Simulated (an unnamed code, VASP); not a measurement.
# HfO2: VASP beside the unnamed code, part 2 of 3

Wanted: the spread between two codes on one cell, functional and k mesh. The cell is taken from a series of runs on this material, whose earlier steps may have relaxed, scaled, displaced or heated it; both programs get it as it stands.

VASP 6.6.1 and the unnamed code.

So far: Starting point; the unnamed code: zone-centre phonons, PBE, pair 1.

**3. VASP: zone-centre phonons, PBE, pair 1**

Level of this step: PBE; plane waves and PAW (Hf_pv, O) (VASP).

The same cell, functional and mesh now go to VASP, with its own data sets.

Lines of VASP's logs that name or quote its potential files are left out.

Input file INCAR:

```
SYSTEM = HfO2
PREC = Accurate
ENCUT = 600
EDIFF = 1E-08
NELM = 120
ISMEAR = 0
SIGMA = 0.01
LREAL = .FALSE.
ALGO = Normal
GGA = PE
NBANDS = 17
LASPH = .TRUE.
LORBIT = 11
LWAVE = .FALSE.
LCHARG = .FALSE.
ISIF = 2
LDIPOL = .TRUE.
IDIPOL = 3
DIPOL = 0.5 0.5 0.348
LVHAR = .TRUE.
IBRION = 8
GGA_COMPAT = .FALSE.
EFERMI = MIDGAP
NELMDL = -8
KPAR = 2
```

Input file POSCAR:

```
HfO2
1.0
    3.2428708921      0.0000000000      0.0000000000
   -1.6214354460      2.7003928594      0.0000000000
    0.0000000000      0.0000000000     28.7000000000
Hf O
1 2
Direct
    0.3331047383      0.6662094766      0.3484320557
    0.6667809642      0.3335619283      0.3887488773
    0.6667809642      0.3335619283      0.3081152340
```

Input file KPOINTS:

```
Automatic mesh
0
Gamma
12 12 1
0 0 0
```

The projector-augmented-wave data sets are Hf_pv and O (PBE family, release 64).

Launch:

```console
$ mpirun -np 2 vasp_std
```

Numbers of over 12 decimals in the logs are rounded to 6 here.

The program printed:

```text
[banner, memory and clock lines left out]
running    2 mpi-ranks, on    1 nodes
 distrk:  each k-point on    1 cores,    2 groups
 distr:  one band on    1 cores,    1 groups

 POSCAR found type information on POSCAR HfO
 POSCAR found :  2 types and       3 ions
 LDA part: xc-table for (Slater+PW92), standard interpolation
 POSCAR, INCAR and KPOINTS ok, starting setup
 FFT: planning ... GRIDC
 FFT: planning ... GRID_SOFT
 FFT: planning ... GRID
 WAVECAR not read
 entering main loop
       N       E                     dE             d eps       ncg     rms          rms(c)
DAV:   1     0.151987245562E+03    0.15199E+03   -0.10692E+04  1814   0.106E+03
DAV:   2    -0.108941786857E+02   -0.16288E+03   -0.15698E+03  1991   0.222E+02
DAV:   3    -0.334308418207E+02   -0.22537E+02   -0.22463E+02  1728   0.851E+01
DAV:   4    -0.338692601071E+02   -0.43842E+00   -0.43708E+00  2320   0.129E+01
DAV:   5    -0.338726115094E+02   -0.33514E-02   -0.33483E-02  1920   0.108E+00
DAV:   6    -0.338726796017E+02   -0.68092E-04   -0.68063E-04  2217   0.149E-01
DAV:   7    -0.338726819465E+02   -0.23447E-05   -0.23440E-05  2028   0.252E-02
DAV:   8    -0.338726820461E+02   -0.99648E-07   -0.99638E-07  2203   0.496E-03    0.452E+01
DAV:   9    -0.283549438459E+02    0.55177E+01   -0.27387E+01  1652   0.351E+01    0.434E+01
DAV:  10    -0.281368439896E+02    0.21810E+00   -0.17054E+00  1830   0.911E+00    0.328E+01
DAV:  11    -0.280945395160E+02    0.42304E-01   -0.54316E-01  1852   0.652E+00    0.111E+01
DAV:  12    -0.280634795998E+02    0.31060E-01   -0.61281E-02  1725   0.206E+00    0.107E+00
DAV:  13    -0.280635319960E+02   -0.52396E-04   -0.46405E-03  2105   0.470E-01    0.627E-01
DAV:  14    -0.280634800158E+02    0.51980E-04   -0.21550E-04  1980   0.999E-02    0.299E-01
[...]
DAV:  23    -0.280637421115E+02   -0.69896E-05   -0.32304E-07  1840   0.129E-03    0.113E-04
DAV:  24    -0.280637429535E+02   -0.84200E-06   -0.76222E-09  1786   0.256E-04    0.285E-04
DAV:  25    -0.280637443810E+02   -0.14275E-05   -0.37701E-08  1688   0.442E-04    0.361E-04
DAV:  26    -0.280637445427E+02   -0.16171E-06   -0.35687E-10  1668   0.102E-04    0.474E-05
DAV:  27    -0.280637447831E+02   -0.24037E-06   -0.30663E-09  1524   0.153E-04    0.718E-05
DAV:  28    -0.280637448031E+02   -0.20007E-07    0.37606E-10  1369   0.428E-05    0.175E-05
DAV:  29    -0.280637448144E+02   -0.11268E-07    0.40325E-10  1069   0.335E-05    0.107E-05
DAV:  30    -0.280637448227E+02   -0.83114E-08    0.45380E-10  1094   0.245E-05
   1 F= -.28063745E+02 E0= -.28063745E+02  d E =0.000000E+00
 Linear response reoptimize wavefunctions to high precision
DAV:   1    -0.280637448248E+02   -0.21371E-08    0.45304E-10  1379   0.148E-05
DAV:   2    -0.280637448248E+02    0.50932E-10    0.45659E-10   921   0.276E-06
 Linear response DOF=           6
 Linear response progress:
  Degree of freedom:   1/  6
       N       E                     dE             d eps       ncg     rms          rms(c)
RMM:   1    -0.219749780286E+00   -0.21975E+00    0.26965E+00  2942   0.102E+01
RMM:   2    -0.214392918091E+00    0.53569E-02   -0.29562E-02  3893   0.118E+00    0.964E-01
RMM:   3    -0.213639932931E+00    0.75299E-03   -0.10130E-03  4738   0.178E-01    0.542E-01
[... 4 lines left out ...]
RMM:   8    -0.212610017501E+00    0.11077E-04    0.18537E-07  5146   0.221E-03    0.471E-03
RMM:   9    -0.212611207403E+00   -0.11899E-05   -0.11828E-06  5411   0.702E-04    0.192E-03
RMM:  10    -0.212610935646E+00    0.27176E-06   -0.75205E-07  5838   0.261E-04    0.716E-04
RMM:  11    -0.212610891967E+00    0.43679E-07    0.66862E-08  5423   0.113E-04    0.165E-04
RMM:  12    -0.212610980986E+00   -0.89019E-07   -0.17318E-08  5904   0.511E-05    0.131E-04
RMM:  13    -0.212611007144E+00   -0.26158E-07   -0.91008E-09  5451   0.278E-05    0.244E-05
RMM:  14    -0.212611023432E+00   -0.16288E-07   -0.10676E-08  5345   0.182E-05    0.400E-05
[...]
RMM:   5    -0.209946397992E+00    0.28034E-03   -0.15006E-05  3061   0.356E-02    0.230E-02
RMM:   6    -0.209966261305E+00   -0.19863E-04   -0.17819E-05  2993   0.128E-02    0.213E-02
RMM:   7    -0.209965639748E+00    0.62156E-06   -0.56937E-06  3308   0.391E-03    0.194E-02
RMM:   8    -0.209963088378E+00    0.25514E-05   -0.57411E-06  3254   0.124E-03    0.125E-02
RMM:   9    -0.209956714827E+00    0.63736E-05   -0.50007E-06  3008   0.123E-03    0.596E-04
RMM:  10    -0.209956136401E+00    0.57843E-06   -0.44310E-06  3237   0.406E-04    0.331E-04
RMM:  11    -0.209955996465E+00    0.13994E-06   -0.34377E-06  3276   0.164E-04    0.917E-05
RMM:  12    -0.209956020488E+00   -0.24023E-07   -0.19531E-06  3387   0.767E-05    0.538E-05
RMM:  13    -0.209956111243E+00   -0.90754E-07   -0.10697E-06  2982   0.739E-05    0.375E-05
RMM:  14    -0.209956103603E+00    0.76395E-08   -0.68932E-07  3239   0.282E-05    0.575E-06
RMM:  15    -0.209956102185E+00    0.14182E-08   -0.34140E-07  2943   0.600E-05    0.806E-06
[...]
RMM:  12    -0.284791226792E+00   -0.10638E-05    0.23778E-05  2856   0.442E-03    0.139E-03
RMM:  13    -0.284798911432E+00   -0.76846E-05   -0.12546E-05  2809   0.287E-03    0.971E-04
RMM:  14    -0.284793077432E+00    0.58340E-05   -0.13400E-05  2826   0.129E-03    0.313E-04
[...]
RMM:  21    -0.284773735040E+00    0.45739E-07   -0.24239E-07  2854   0.269E-05    0.491E-06
RMM:  22    -0.284773746753E+00   -0.11714E-07   -0.72541E-08  2660   0.291E-05    0.396E-06
RMM:  23    -0.284773778179E+00   -0.31425E-07   -0.16596E-08  2699   0.143E-05    0.275E-06
RMM:  24    -0.284773884318E+00   -0.10614E-06   -0.57713E-08  2739   0.146E-05    0.124E-06
RMM:  25    -0.284773908231E+00   -0.23913E-07    0.41473E-09  2651   0.106E-05    0.894E-07
RMM:  26    -0.284773955754E+00   -0.47522E-07   -0.37640E-08  2506   0.116E-05    0.424E-07
RMM:  27    -0.284773966456E+00   -0.10702E-07    0.47957E-09  2320   0.101E-05    0.457E-07
RMM:  28    -0.284773966666E+00   -0.20961E-09   -0.28493E-09  2021   0.985E-06    0.228E-07
 first order change of Fermi-energy   0.85429E-01
 force on displaced ion       1 direction 3 :   0.000   0.006 -31.175
 Linear response progress:
  Degree of freedom:   4/  6
       N       E                     dE             d eps       ncg     rms          rms(c)
RMM:   1    -0.360860077083E+00   -0.36086E+00    0.31049E-01  5774   0.380E+00
RMM:   2    -0.357986891089E+00    0.28732E-02   -0.80254E-03  3811   0.604E-01    0.552E-01
RMM:   3    -0.359227382629E+00   -0.12405E-02   -0.75054E-04  3846   0.178E-01    0.333E-01
[... 9 lines left out ...]
RMM:  13    -0.361067316049E+00   -0.47786E-07   -0.70996E-08  4799   0.189E-05    0.135E-05
RMM:  14    -0.361067349703E+00   -0.33654E-07   -0.33504E-08  4510   0.157E-05    0.123E-05
RMM:  15    -0.361067354033E+00   -0.43303E-08   -0.12784E-08  4380   0.133E-05    0.882E-07
 first order change of Fermi-energy   0.74403E-04
 force on displaced ion       2 direction 1 :  -0.773   0.047  -0.003
 Linear response progress:
  Degree of freedom:   5/  6
       N       E                     dE             d eps       ncg     rms          rms(c)
RMM:   1    -0.361464422092E+00   -0.36146E+00    0.29824E-01  3318   0.381E+00
RMM:   2    -0.357543095814E+00    0.39213E-02   -0.87223E-03  2219   0.626E-01    0.572E-01
RMM:   3    -0.358815567895E+00   -0.12725E-02   -0.77209E-04  2257   0.178E-01    0.346E-01
RMM:   4    -0.361131676887E+00   -0.23161E-02   -0.68449E-04  2152   0.180E-01    0.297E-02
RMM:   5    -0.360806126477E+00    0.32555E-03   -0.44567E-05  2446   0.366E-02    0.215E-02
RMM:   6    -0.360702995204E+00    0.10313E-03   -0.49337E-06  2543   0.134E-02    0.119E-02
RMM:   7    -0.360689121387E+00    0.13874E-04   -0.40544E-07  2658   0.360E-03    0.103E-02
RMM:   8    -0.360696435305E+00   -0.73139E-05   -0.10345E-07  2522   0.206E-03    0.378E-03
RMM:   9    -0.360696837354E+00   -0.40205E-06   -0.10850E-08  2563   0.124E-03    0.404E-04
RMM:  10    -0.360698954698E+00   -0.21173E-05   -0.19753E-09  2773   0.287E-04    0.219E-04
RMM:  11    -0.360699782520E+00   -0.82782E-06   -0.36477E-09  2675   0.122E-04    0.690E-05
RMM:  12    -0.360699778049E+00    0.44709E-08   -0.12555E-08  2743   0.588E-05    0.696E-05
 first order change of Fermi-energy   0.40557E+00
 force on displaced ion       2 direction 2 :  -0.000  -1.136  -0.720
 Linear response progress:
  Degree of freedom:   6/  6
       N       E                     dE             d eps       ncg     rms          rms(c)
RMM:   1    -0.413807514167E+00   -0.41381E+00    0.22829E-01  3548   0.397E+00
RMM:   2    -0.388937863883E+00    0.24870E-01   -0.12311E-02  2376   0.755E-01    0.674E-01
RMM:   3    -0.389365060838E+00   -0.42720E-03   -0.68971E-03  2209   0.449E-01    0.441E-01
RMM:   4    -0.389417810068E+00   -0.52749E-04   -0.32647E-03  2223   0.316E-01    0.274E-01
RMM:   5    -0.389919842070E+00   -0.50203E-03   -0.62885E-04  2296   0.144E-01    0.378E-02
RMM:   6    -0.389809218833E+00    0.11062E-03   -0.22150E-05  2421   0.290E-02    0.322E-02
RMM:   7    -0.389825459281E+00   -0.16240E-04   -0.56302E-06  2517   0.139E-02    0.985E-03
RMM:   8    -0.389836636216E+00   -0.11177E-04   -0.19780E-07  2570   0.366E-03    0.427E-03
RMM:   9    -0.389849346777E+00   -0.12711E-04   -0.36164E-07  2515   0.254E-03    0.190E-03
RMM:  10    -0.389866882960E+00   -0.17536E-04   -0.51672E-07  2713   0.234E-03    0.796E-04
RMM:  11    -0.389876325605E+00   -0.94426E-05   -0.26078E-07  2750   0.149E-03    0.797E-04
RMM:  12    -0.389878664508E+00   -0.23389E-05   -0.53715E-07  2780   0.158E-03    0.528E-04
RMM:  13    -0.389876423176E+00    0.22413E-05    0.84874E-08  2833   0.745E-04    0.435E-04
RMM:  14    -0.389873311175E+00    0.31120E-05    0.70123E-07  2817   0.392E-04    0.116E-04
[...]
RMM:  18    -0.389868948971E+00    0.46209E-06    0.12846E-07  2659   0.706E-05    0.428E-06
RMM:  19    -0.389868874077E+00    0.74893E-07    0.10784E-07  2626   0.446E-05    0.332E-06
RMM:  20    -0.389868856454E+00    0.17624E-07    0.49834E-08  2596   0.364E-05    0.527E-06
RMM:  21    -0.389868909159E+00   -0.52705E-07    0.47459E-08  2542   0.251E-05    0.615E-07
RMM:  22    -0.389868949452E+00   -0.40294E-07    0.29381E-08  2499   0.171E-05    0.678E-07
RMM:  23    -0.389868977964E+00   -0.28512E-07   -0.18647E-08  2416   0.146E-05    0.167E-07
RMM:  24    -0.389868988473E+00   -0.10510E-07    0.32700E-09  2313   0.126E-05    0.108E-07
RMM:  25    -0.389868992546E+00   -0.40723E-08    0.77984E-09  2091   0.120E-05    0.102E-07
 first order change of Fermi-energy  -0.24447E+01
 force on displaced ion       2 direction 3 :  -0.000  -0.812 -18.462
 Linear response finished
```

OUTCAR, selected parts (step 3):

```text
ion  position               nearest neighbor table
   1  0.333  0.666  0.348-   2 2.14   3 2.14   2 2.19   2 2.19   3 2.19   3 2.19
   2  0.667  0.334  0.389-   1 2.14   1 2.19   1 2.19
   3  0.667  0.334  0.308-   1 2.14   1 2.19   1 2.19

  LATTYP: Found a base centered orthorhombic cell.
 ALAT       =     3.2428708921
 B/A-ratio  =     1.6654334688
 C/A-ratio  =     8.8501827408

 Subroutine GETGRP returns: Found  4 space group operations
 (whereof  2 operations were pure point group operations)

The static configuration has the point symmetry C_1h.
 The point group associated with its full space group is C_2v.

 Found     43 irreducible k-points:

   k-points           NKPTS =     43   k-points in BZ     NKDIM =     43   number of bands    NBANDS=     17

   dimension x,y,z NGX =    28 NGY =   28 NGZ =  240
   dimension x,y,z NGXF=    56 NGYF=   56 NGZF=  480

   ENCUT  =  600.0 eV  44.10 Ry    6.64 a.u.   6.48  6.29 57.32*2*pi/ulx,y,z

   NELECT =      22.0000    total number of electrons

 k-points in reciprocal lattice and weights: Automatic mesh
   0.00000000  0.00000000  0.00000000       0.007
   0.08333333 -0.00000000  0.00000000       0.028
   0.16666667 -0.00000000  0.00000000       0.028
   0.25000000 -0.00000000  0.00000000       0.028
   0.33333333 -0.00000000  0.00000000       0.028
   0.41666667 -0.00000000  0.00000000       0.028
   0.50000000 -0.00000000  0.00000000       0.014
   0.00000000  0.08333333  0.00000000       0.014
   0.08333333  0.08333333  0.00000000       0.028
[...]
0.16666667  0.41666667  0.00000000       0.014
   0.00000000  0.50000000  0.00000000       0.007

 dipolmoment           0.000000      0.000000     -0.000000 electrons x Angstroem

 average (electrostatic) potential at core
       1 -48.3055       2 -80.2279       3 -80.2279

  Total       -3.8169239     -2.1598333     -0.4216866     -0.0000000      0.0000000      0.0000000
  in kB      -24.3324353    -13.7686800     -2.6882020     -0.0000000      0.0000000      0.0000000
  external PRESSURE =     -13.5964391 kB  Pullay stress =       0.0000000 kB

  energy-cutoff  :      600.00
  volume of cell :      251.33
      direct lattice vectors                 reciprocal lattice vectors
     3.242870892  0.000000000  0.000000000     0.308368737  0.185158244  0.000000000
    -1.621435446  2.700392859  0.000000000     0.000000000  0.370316488  0.000000000
     0.000000000  0.000000000 28.700000000     0.000000000  0.000000000  0.034843206

 POSITION                                       TOTAL-FORCE (eV/Angst)
 -----------------------------------------------------------------------------------
      0.00000      1.79903     10.00000         0.000000      0.016622      0.000000
      1.62144      0.90075     11.15709        -0.000000     -0.008311     -0.146550
      1.62144      0.90075      8.84291        -0.000000     -0.008311      0.146550
 -----------------------------------------------------------------------------------
    total drift:                               -0.000001     -0.000239     -0.000104

 Eigenvectors and eigenvalues of the dynamical matrix
 ----------------------------------------------------

   1 f  =   20.321196 THz   127.681840 2PiTHz  677.842133 cm-1    84.041676 meV
             X         Y         Z           dx          dy          dz
      0.000000  1.799027 10.000000     0.000000    0.012975    0.000000
      1.621435  0.900748 11.157093    -0.000000   -0.021682   -0.706715
      1.621435  0.900748  8.842907    -0.000000   -0.021682    0.706715

   2 f  =   14.022867 THz    88.108274 2PiTHz  467.752507 cm-1    57.993893 meV
             X         Y         Z           dx          dy          dz
      0.000000  1.799027 10.000000     0.000000    0.000000    0.472644
      1.621435  0.900748 11.157093    -0.000000   -0.040599   -0.621816
      1.621435  0.900748  8.842907     0.000000    0.040599   -0.621816

   3 f  =    9.993929 THz    62.793706 2PiTHz  333.361579 cm-1    41.331550 meV
             X         Y         Z           dx          dy          dz
      0.000000  1.799027 10.000000    -0.000000   -0.389422    0.000000
      1.621435  0.900748 11.157093     0.000000    0.650862   -0.023543
      1.621435  0.900748  8.842907     0.000000    0.650862    0.023543

   4 f  =    9.609822 THz    60.380295 2PiTHz  320.549170 cm-1    39.743014 meV
             X         Y         Z           dx          dy          dz
      0.000000  1.799027 10.000000    -0.390126    0.000000   -0.000000
      1.621435  0.900748 11.157093     0.651077   -0.000000    0.000000
      1.621435  0.900748  8.842907     0.651077   -0.000000   -0.000000

   5 f/i=    0.002303 THz     0.014469 2PiTHz    0.076814 cm-1     0.009524 meV
             X         Y         Z           dx          dy          dz
      0.000000  1.799027 10.000000     0.920761   -0.000000   -0.000000
      1.621435  0.900748 11.157093     0.275861   -0.000000   -0.000000
      1.621435  0.900748  8.842907     0.275861   -0.000000    0.000000

   6 f/i=    0.002899 THz     0.018212 2PiTHz    0.096686 cm-1     0.011988 meV
             X         Y         Z           dx          dy          dz
      0.000000  1.799027 10.000000     0.000000    0.920968    0.000000
      1.621435  0.900748 11.157093     0.000000    0.275516    0.000002
      1.621435  0.900748  8.842907     0.000000    0.275516   -0.000002

   7 f/i=    1.252940 THz     7.872455 2PiTHz   41.793583 cm-1     5.181742 meV
             X         Y         Z           dx          dy          dz
      0.000000  1.799027 10.000000    -0.000000    0.000000   -0.880999
      1.621435  0.900748 11.157093     0.000000   -0.038742   -0.332295
      1.621435  0.900748  8.842907    -0.000000    0.038742   -0.332295

   8 f/i=    7.159911 THz    44.987050 2PiTHz  238.828938 cm-1    29.611001 meV
             X         Y         Z           dx          dy          dz
      0.000000  1.799027 10.000000    -0.000000    0.000000   -0.021199
      1.621435  0.900748 11.157093    -0.000000    0.704876   -0.054079
      1.621435  0.900748  8.842907     0.000000   -0.704876   -0.054079

   9 f/i=    7.394461 THz    46.460766 2PiTHz  246.652654 cm-1    30.581018 meV
             X         Y         Z           dx          dy          dz
      0.000000  1.799027 10.000000    -0.000000   -0.000000    0.000000
      1.621435  0.900748 11.157093    -0.707107   -0.000000    0.000000
      1.621435  0.900748  8.842907     0.707107    0.000000    0.000000

 ELASTIC MODULI CONTR FROM IONIC RELAXATION (kBar)
 Direction    XX          YY          ZZ          XY          YZ          ZX
 --------------------------------------------------------------------------------
 XX         -13.6773    -14.7606    -70.3277     -0.0000     -0.0000      0.0000
 YY         -14.7606    -15.9363    -76.7377     -0.0000     -0.0000      0.0000
 ZZ         -70.3277    -76.7377   -468.9738     -0.0000     -0.0000     -0.0000
 XY          -0.0000     -0.0000     -0.0000     -2.2877      0.0000      0.0000
 YZ          -0.0000     -0.0000     -0.0000      0.0000     -0.5580     -0.0000
 ZX           0.0000      0.0000     -0.0000      0.0000     -0.0000      0.0000
 --------------------------------------------------------------------------------

 vacuum level on the upper side and lower side of the slab         1.618         1.618
```

The gap is read on the k-mesh alone, so it is an upper bound where the band edges lie off the mesh. Energies printed during the response cycles are not total energies of the cell. Harder data sets than Hf_pv exist (the GW ones), and pressures, volumes and forces can shift noticeably with them.

**4. Side by side**

Known differences besides the potentials themselves: fixed occupations in the unnamed code, narrow Gaussian smearing in VASP; the unnamed code cuts the interaction across the vacuum, VASP repeats the sheet with a dipole correction (LDIPOL); the data sets hold 38 valence electrons in the unnamed code (on its PAW soft_1 files) and 22 in VASP; the cutoff is 420 eV in the unnamed code and 600 eV in VASP. Total energies have different zeros and are not compared.

The two programs side by side:

```tsv
quantity	unnamed code	VASP	difference
frequency 8 of the sorted lists (cm⁻¹)	513.9	467.8	+46.2
```

That frequency is where the two lists differ most. Here are all the zone-centre modes by rising frequency (cm⁻¹; imaginary ones negative). Three are rigid translations and should lie at zero:

```tsv
program	modes
unnamed code	-239.2, -231.3, 0.0, 0.0, 0.0, 327.3, 339.1, 513.9, 679.3
VASP	-246.7, -238.8, -41.8, -0.1, -0.1, 320.5, 333.4, 467.8, 677.8
```

Not compared: the zone-centre modes one by one (VASP has an acoustic mode far from zero). Where the cell holds vacuum, a pressure given here is an average over it and none of the material.

**Rerun: the dipole correction in a response run**

The input of VASP's phonon run in step 3 combines linear response (IBRION = 8) with the dipole correction (LDIPOL). VASP doesn't warn of that, but in this version the combination can spoil the modes that move atoms along the normal. The modes show it: a free slab can be moved in any direction at no cost, so three of them must be zero, yet only two lie within 10 cm⁻¹ of zero.

The rerun leaves the dipole correction out. Changes to INCAR:

```diff
-LDIPOL = .TRUE.
-IDIPOL = 3
-DIPOL = 0.5 0.5 0.348
-LVHAR = .TRUE.
-KPAR = 2
+KPAR = 8
```

KPAR shares the k points among the ranks. The runs of the test:

| run | LDIPOL |
| --- | --- |
| first run | on |
| rerun | off |
| finite displacements | on |

The modes in cm⁻¹, with imaginary ones negative and each column sorted, so that a row need not be the same vibration throughout:

| no. | first run | rerun | finite displacements | unnamed code, unchanged |
| --- | --- | --- | --- | --- |
| 1 | -246.7 | -246.7 | -246.2 | -239.2 |
| 2 | -238.8 | -237.9 | -237.9 | -231.3 |
| 3 | -41.8 | -0.1 | -0.1 | 0.0 |
| 4 | -0.1 | -0.1 | 0.0 | 0.0 |
| 5 | -0.1 | 0.2 | 0.1 | 0.0 |
| 6 | 320.5 | 320.5 | 320.7 | 327.3 |
| 7 | 333.4 | 333.4 | 333.3 | 339.1 |
| 8 | 467.8 | 505.7 | 511.3 | 513.9 |
| 9 | 677.8 | 677.3 | 677.3 | 679.3 |

Finite displacements (IBRION = 6) are an independent check, and do work with the dipole correction. Row by row, the rerun and that check differ by at most 5.7 cm⁻¹. The first run was on 2 MPI ranks of Intel Xeon 6975P-C (Granite Rapids), shared host. The new runs used another build of VASP 6.6.1, on 8 MPI ranks of AMD EPYC (Zen 3) in a virtual machine, shared host.

Row by row, the first run and the rerun differ most at no. 3 (-41.8 against -0.1 cm⁻¹) and no. 8 (467.8 against 505.7 cm⁻¹). Row by row, the rerun and the unnamed code differ most at no. 1 (-246.7 against -239.2 cm⁻¹), no. 6 (320.5 against 327.3 cm⁻¹) and no. 8 (505.7 against 513.9 cm⁻¹). The new values replace the first ones. The other numbers above are still those of the first settings.

(Part 2 of 3 ends here.)

[Lines on the potential files, build, host, timing and source positions are cut from VASP's logs without a mark.]

[Logs are printed without paths, hosts, clocks, repeated set-up lines and the standing remarks that a program may print on its own settings, such as how far it seeks lower states.]

[Hosts, paths, dates, database ids (printed as entryN), source tags and the programs' standing remarks are cut or masked in the printed files.]

[VASP runs that did not converge can be left out without a line of their own.]
